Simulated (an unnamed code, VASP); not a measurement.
Two plane-wave programs on MgCdO

The input INCAR:

```
ALGO     = Normal         # electronic algorithm
EDIFF    = 1E-7           # SCF threshold, eV
EDIFFG   = -0.04          # ionic threshold
ENCUT    = 600            # plane-wave cutoff, eV
GGA      = PE             # functional
GGA_COMPAT= F            
IBRION   = 2              # ionic algorithm
ISIF     = 3              # what is computed and relaxed
ISMEAR   = 0              # smearing method
LASPH    = T              # aspherical terms in the spheres
LCHARG   = F              # write CHGCAR
LREAL    = F              # projectors in reciprocal space
LWAVE    = F              # write WAVECAR
NELM     = 120            # most SCF steps
NELMIN   = 4            
NSW      = 90             # ionic steps
PREC     = Accurate       # precision mode
SIGMA    = 0.1            # smearing width, eV
```

Contents of KPOINTS:

```
k-points
0
Gamma
  6 6 6
```

The input POSCAR:

```
MgCdO
1.0
    3.7791498900      0.0000000000      0.0000000000
   -1.8895749400      3.2728398100      0.0000000000
    0.0000000000      0.0000000000      3.7004855400
Mg Cd O
1 1 1
Direct
    0.0000000000      0.0000000000      0.5000000000
    0.3333333300      0.6666666700      0.0000000000
    0.6666666700      0.3333333300      0.0000000000
```

Input for the unnamed code:

```yaml
crystal:
  lattice:
    - [3.77914989, 0.0, 0.0]
    - [-1.88957494, 3.27283981, 0.0]
    - [0.0, 0.0, 3.70048554]
  atoms:
    - { symbol: Mg, position: [0.0, 0.0, 0.5] }
    - { symbol: Cd, position: [0.33333333, 0.66666667, 0.0] }
    - { symbol: O, position: [0.66666667, 0.33333333, 0.0] }
basis:
  ecutwfc: 420
kpoints:
  mp_grid: { grid: [6, 6, 6] }
hamiltonian:
  xc: pbe
scf:
  occupations: { method: gaussian, width: 0.1 }
  lower_state_search: "off"
output:
  forces: true
  stress: true
  eigenvalues: true
relax:
  adjacent_minimum: "off"
  f_tol: 0.04
  max_steps: 70
  cell: { stress_tol: 0.4 }
```

Change from the starting cell: species swapped into the TbNiAs type (P-6m2, No. 187).

Alike in both runs: task relaxation of cell and atoms; functional PBE; k mesh 6 × 6 × 6; occupations gaussian, width 0.1 eV; no spin polarisation.

|  | VASP | unnamed code |
| --- | --- | --- |
| version | VASP 6.6.1 | unnamed code |
| potentials or method | VASP PAW PBE potentials, release 64 (Mg_sv, Cd_sv_GW, O), cutoff 600 eV | scalar-relativistic, plane waves, PAW |
| valence electrons in the cell | 36 | 36 |

```csv
,VASP,unnamed code,unnamed code less VASP
"gap on the k mesh at the Fermi level, each at its own relaxed structure (eV)",none,none,-
relaxed volume (Å³/atom),16.77,17.22,+0.444
relaxed cell length with the largest relative difference (Å),3.771,3.896,+0.1247
```

A gap of «none» marks a metal or a gap that the smearing closes.

Noted on VASP's run: the cutoff is short for stress, so the pressure is rough.

A closer look at the VASP input:

A setting needs another look in the VASP run above. ENCUT = 600 eV leaves little margin over the default cutoff (ENMAX) of the Mg_sv potential. An incomplete basis shows most in the stress, where it acts as a false pressure (Pulay stress), and so also in a relaxed cell. The usual choice for stresses is about 1.3 times the largest ENMAX.

The run was repeated with this line in the INCAR, all else as before:

```
ENCUT = 650
```

|  | first run | second run |
| --- | --- | --- |
| relaxed volume per atom (Å³) | 16.77 | 16.89 |
| relaxed length of the third cell vector (Å) | 3.771 | 3.778 |

With the change the relaxed volume per atom grows by 0.12 Å³ (0.7 %). As far as this setting goes, the second run's values are the better ones. But the second run ends far from its input cell, whose plane waves it kept, so it should be relaxed again from there. The other settings and the input cell are as before, and weren't tested.

Both runs used VASP 6.6.1, the later one in a build with local bug fixes that don't change this comparison.

Command lines:

- VASP: `mpirun -np 1 vasp_std > vasp.out`
- unnamed code: `dft run input.yaml --threads 1 --pin off --max-ram 2560MiB --backend cpu --events-out ev --progress --plain --runs-dir out`
